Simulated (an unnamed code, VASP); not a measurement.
## Cross-check of TePtSe between VASP and the unnamed code

Wanted: the spread between two codes on one cell, functional and k mesh. The cell is taken from a series of runs on this material, whose earlier steps may have relaxed, scaled, displaced or heated it; both programs get it as it stands.

Calculated with the unnamed code; plane waves, with VASP 6.6.1 beside it; zone-centre phonons at PBEsol.

### 1. Set-up

The cell holds 3 atoms: 1 Pt, 1 Se and 1 Te. Its edges and angles: a = 4.033 Å, b = 3.889 Å, c = 30.000 Å, α = 90.0°, β = 90.0°, γ = 121.2°. Vacuum lies along c.

### 2. The unnamed code: zone-centre phonons, PBEsol

The unnamed code runs on its PAW soft_1 files.

Second derivatives magnify differences that forces hide, and they need a tight electronic threshold.

Contents of input.yaml:

```yaml
crystal:
  lattice:
    - [4.0326142119, 0.0, 0.0]
    - [-2.016307106, 3.3260441441, 0.0]
    - [0.0, 0.0, 30.0]
  atoms:
    - { symbol: Pt, position: [0.0009162348, 0.0018324696, 0.3334234325] }
    - { symbol: Se, position: [0.3374095033, 0.6748190065, 0.3743909968] }
    - { symbol: Te, position: [0.6616742619, 0.3233485238, 0.2888522374] }
  periodic: [true, true, false]
kpoints:
  mp_grid: { grid: [9, 9, 1] }
hamiltonian:
  xc: pbesol
  pseudopotentials: { kind: paw, paw: { folder: soft_1 }, xc_functional: pbe }
scf:
  occupations: { method: fixed }
output:
  eigenvalues: true
phonons:
  method: dfpt
```

On the command line:

```bash
$ dft run input.yaml --threads 4 --pin off --max-ram 16384MiB --backend cpu --events-out ev --progress --plain --runs-dir out
```

Numbers of over 12 decimals in the logs are rounded to 6 here.

Log:

```text
zone centre: on kpoints.mp_grid the ground state, and the responses unless they are solved on pairs of k-points, stand on 25 of the mesh's 81 k-points, reduced under 2 symmetry operations, with k and −k counted as one. Each operation leaves every solved displacement unchanged or reverses it
Engine: dft, aarch64-unknown-linux-gnu
Pseudopotentials: kind: paw
Pseudopotential: Pt, paw, valence charge 18, recommended cutoff 420 eV (normal), soft_1/Pt.paw
Pseudopotential: Se, paw, valence charge 16, recommended cutoff 420 eV (normal), soft_1/Se.paw
Pseudopotential: Te, paw, valence charge 16, recommended cutoff 420 eV (normal), soft_1/Te.paw
Functional definition: PBEsol
  exchange = pbesol_x
  correlation = pbesol_c
Crystal: 3 atoms, lattice volume = 402.380 Å³
Basis set: ecut = 420 eV, 7901 PW (Γ), exchange–correlation on 54×54×432 points (8 copies of the dense FFT grid, shifted against one another)
Bands: 30, of which v1, the nominal top of the filled ones, is band 25 counted from 1 (24 counted from 0)
Symmetry: 2 space group operations
k-points: 25 of 81 (time reversal used)
Non-local potential: Pt, projectors of the file, l = 0: 3, l = 1: 2, l = 2: 2, l = 3: 1
Non-local potential: Se, projectors of the file, l = 0: 2, l = 1: 2, l = 2: 3, l = 3: 1
Non-local potential: Te, projectors of the file, l = 0: 2, l = 1: 2, l = 2: 2, l = 3: 1
PAW form: soft (Blöchl's): semilocal exchange-correlation on the pseudo side does not see the compensation charge
PAW frozen core: Pt, regenerated for the run's functional, and the local potential with it (the file was generated under x = pbe(κ = 0.804, μ = 0.219515), c = pbe(β = 0.066725))
PAW frozen core: Se, regenerated for the run's functional, and the local potential with it (the file was generated under x = pbe(κ = 0.804, μ = 0.219515), c = pbe(β = 0.066725))
PAW frozen core: Te, regenerated for the run's functional, and the local potential with it (the file was generated under x = pbe(κ = 0.804, μ = 0.219515), c = pbe(β = 0.066725))
PAW one-centre angular grid: Pt, 590 points (default); XC on 64 Gauss nodes
PAW one-centre angular grid: Se, 590 points (default); XC on 64 Gauss nodes
PAW one-centre angular grid: Te, 590 points (default); XC on 64 Gauss nodes
Initial density: superposition of atomic densities (neutral atoms: chi_scale 0, normalization atom)
Initial wavefunctions: pseudopotential atomic-orbital guess
Functional: x = pbesol(κ = 0.804, μ = 0.123457), c = pbesol(β = 0.046)
SCF iter   1: F=—  HF=-24712.828019 eV  |F-HF|=—  |Δ(HF+E_count)|=         —  Δρ=2.85e-2  dr2=3.85e0  ethr=3.10e-3  ⟨swp⟩=7.1  Hψ=3346  notcnv=0  defer=74
preconditioner: auto → Resta (q_TF=auto, 1.927 Å⁻¹)  ε∞=2.0  [insulator: Δε(μ)=1.355 eV  Ē_g=8.828 eV  n_scr=44 (ndim 8)  ℏωp=8.7 eV  f_vac=0.783  ε∞_Penn≈2.0  vacuum switching on, ρ_ref=5.7e-3 e/Å³]
SCF iter   2: F=—  HF=-24712.745815 eV  |F-HF|=—  |Δ(HF+E_count)|=   8.22e-2  Δρ=1.93e-2  dr2=5.04e0  ethr=3.10e-3  ⟨swp⟩=4.3  Hψ=2017  notcnv=0  defer=75
SCF iter   3: F=—  HF=-24712.166152 eV  |F-HF|=—  |Δ(HF+E_count)|=   5.80e-1  Δρ=8.00e-3  dr2=7.90e-1  ethr=3.10e-3  ⟨swp⟩=4.1  Hψ=1541  notcnv=0  defer=75
SCF iter   4: F=—  HF=-24712.095667 eV  |F-HF|=—  |Δ(HF+E_count)|=   7.05e-2  Δρ=5.93e-3  dr2=1.06e-1  ethr=1.58e-3  ⟨swp⟩=3.8  Hψ=1190  notcnv=0  defer=75
SCF iter   5: F=—  HF=-24712.079569 eV  |F-HF|=—  |Δ(HF+E_count)|=   1.61e-2  Δρ=1.84e-3  dr2=2.57e-2  ethr=2.12e-4  ⟨swp⟩=2.8  Hψ=1125  notcnv=0  defer=75
SCF iter   6: F=—  HF=-24712.077610 eV  |F-HF|=—  |Δ(HF+E_count)|=   1.96e-3  Δρ=2.98e-4  dr2=2.69e-4  ethr=5.13e-5  ⟨swp⟩=3.8  Hψ=1156  notcnv=0  defer=75
SCF iter   7: F=—  HF=-24712.077698 eV  |F-HF|=—  |Δ(HF+E_count)|=   8.75e-5  Δρ=9.33e-5  dr2=6.21e-5  ethr=5.38e-7  ⟨swp⟩=3.7  Hψ=1777  notcnv=0  defer=75
SCF iter   8: F=—  HF=-24712.077703 eV  |F-HF|=—  |Δ(HF+E_count)|=   5.31e-6  Δρ=2.27e-5  dr2=7.28e-6  ethr=1.24e-7  ⟨swp⟩=3.0  Hψ=1358  notcnv=0  defer=75
SCF iter   9: F=—  HF=-24712.077704 eV  |F-HF|=—  |Δ(HF+E_count)|=   6.35e-7  Δρ=7.72e-6  dr2=2.52e-7  ethr=1.46e-8  ⟨swp⟩=3.1  Hψ=1454  notcnv=0  defer=73
SCF iter  10: F=—  HF=-24712.077801 eV  |F-HF|=—  |Δ(HF+E_count)|=   9.76e-5  Δρ=3.17e-6  dr2=9.85e-8  ethr=5.05e-10  ⟨swp⟩=3.7  Hψ=1794  notcnv=0  defer=74
SCF iter  11: F=—  HF=-24712.077801 eV  |F-HF|=—  |Δ(HF+E_count)|=  8.91e-10  Δρ=1.01e-6  dr2=9.57e-9  ethr=1.97e-10  ⟨swp⟩=2.8  Hψ=1253  notcnv=0  defer=74
SCF iter  12: F=—  HF=-24712.077801 eV  |F-HF|=—  |Δ(HF+E_count)|=   1.74e-9  Δρ=7.35e-7  dr2=4.59e-9  ethr=1.91e-11  ⟨swp⟩=2.8  Hψ=1340  notcnv=0  defer=74
SCF iter  13: F=—  HF=-24712.077801 eV  |F-HF|=—  |Δ(HF+E_count)|=  2.91e-11  Δρ=2.20e-7  dr2=2.88e-10  ethr=9.18e-12  ⟨swp⟩=2.3  Hψ=985  notcnv=0  defer=74
SCF iter  14: F=-24712.077801 eV  HF=-24712.077801 eV  |F-HF|=1.13e-10  |Δ(HF+E_count)|=  3.89e-10  Δρ=8.88e-8  dr2=6.73e-11  ethr=1.00e-12  ⟨swp⟩=30.2  Hψ=7820  notcnv=0
SCF 1 converged in 14 iterations: F = -24712.077801 eV  dr2 = 6.73e-11
  greatest PAW one-centre occupation: 1.000 electrons in one spin orbital (limit 2), on the Pt atom at site 0 (counted from 0), in its partial waves of l = 0
DFPT response loops at Γ: preconditioner auto → none (the input reference at scf.mixing.eps_inf says where Resta's filter doesn't serve); β = 0.50; Broyden in place of MSR1
SCF converged after 14 iterations
Free energy (F): -24712.077801 eV
Harris-Foulkes:  -24712.077801 eV  (|F-HF|=1.13e-10)
Internal energy: -24712.077801 eV  (E = F + TS)
E sigma→0 (E₀):  -24712.077801 eV
Fermi energy:    -5.220606 eV
--- Per-component energies (eV) ---
  E_band       = -1725.307321
  E_kinetic    = 878.634308
  E_local      = -110639.917784  (includes V_loc(G=0)·N_el)
  E_nonlocal   = -77.367904
  E_hartree    = 54741.038604
  E_xc         = -436.260397
  E_vxc        = -461.982202  (∫ρ·V_xc dr)
  E_paw        = -16026.284698  (= ΣΔE_a)
  E_vpaw       = -906.750821  (= ΣTr[D̂ρ^β])
  E_aug_tail   = 0.000832  (compensation charges beyond the density's cutoff)
  E_ewald      = 46846.408944
  E_core_change = 1.670294  (= ΣΔE_core)
  E_smearing   = -0.000000  (= −TS)
  E_closure    = -0.000000  (closes the sum)
  Σ components = -24712.077801   (vs F -24712.077801, Δ=0.00e0)
--- Band table (eV; the first three rows and the last of 25) ---
  k-point 0: bands = [... 21 lower, -6.8166, -5.8078, -5.6080, -5.2563, -2.6706, -2.6625, -1.4313 (-1.4314°), -0.4478, ... 1 higher]
  k-point 1: bands = [... 21 lower, -7.1085, -5.6904, -5.6764, -5.4203, -3.4479, -2.8724, -1.0052 (-1.0055°), -0.1276, ... 1 higher]
  k-point 2: bands = [... 21 lower, -7.6023, -6.0816, -6.0348, -5.2206, -4.3306, -3.0907, -0.6918 (-0.6918°), -0.2897, ... 1 higher]
  k-point 24: bands = [... 21 lower, -8.0871, -6.9645, -6.9253, -5.8195, -4.0707, -3.5852, 0.0189 (0.0189°), 0.7176, ... 1 higher]
  ° read free of the cell's end (the report's vacuum.weakly_bound_levels)
--- Phonons (Γ-DFPT): 9 representative perturbations + reference, on 25 of 81 k-points (Σ response iterations 38) ---
  k mesh reduced under 2 symmetry operations, with k and −k counted as one. Each operation leaves every solved displacement unchanged or reverses it
  ASR residual: 3.645e-4 → 0.000e0 eV/Å²; symmetrization residual: 3.117e-5 eV/Å²
  ASR residual per site (eV/Å²): 3.65e-4 4.78e-5 2.30e-5
  Γ frequencies (cm⁻¹): 0.00 0.00 0.00 143.55 152.09 169.01 178.97 188.76 204.00
  non-analytic LO–TO correction: not included (Born effective charges unavailable; polar crystals: no LO–TO splitting at Γ)
```

Wall time 1.9 min (4 threads of Arm Neoverse V1, shared host); peak memory 1.5 GiB.

Reading the cycles: dr2 is the Hartree energy of the density residual (eV), the measure of convergence; HF is the Harris–Foulkes estimate of the energy, which meets the free energy F at convergence.

[end of part 1 of 2]

[Lines on the potential files, build, host, timing and source positions are cut from VASP's logs without a mark.]

[Logs are printed without paths, hosts, clocks, repeated set-up lines and the standing remarks that a program may print on its own settings, such as how far it seeks lower states.]

[Hosts, paths, dates, database ids (printed as entryN), source tags and the programs' standing remarks are cut or masked in the printed files.]
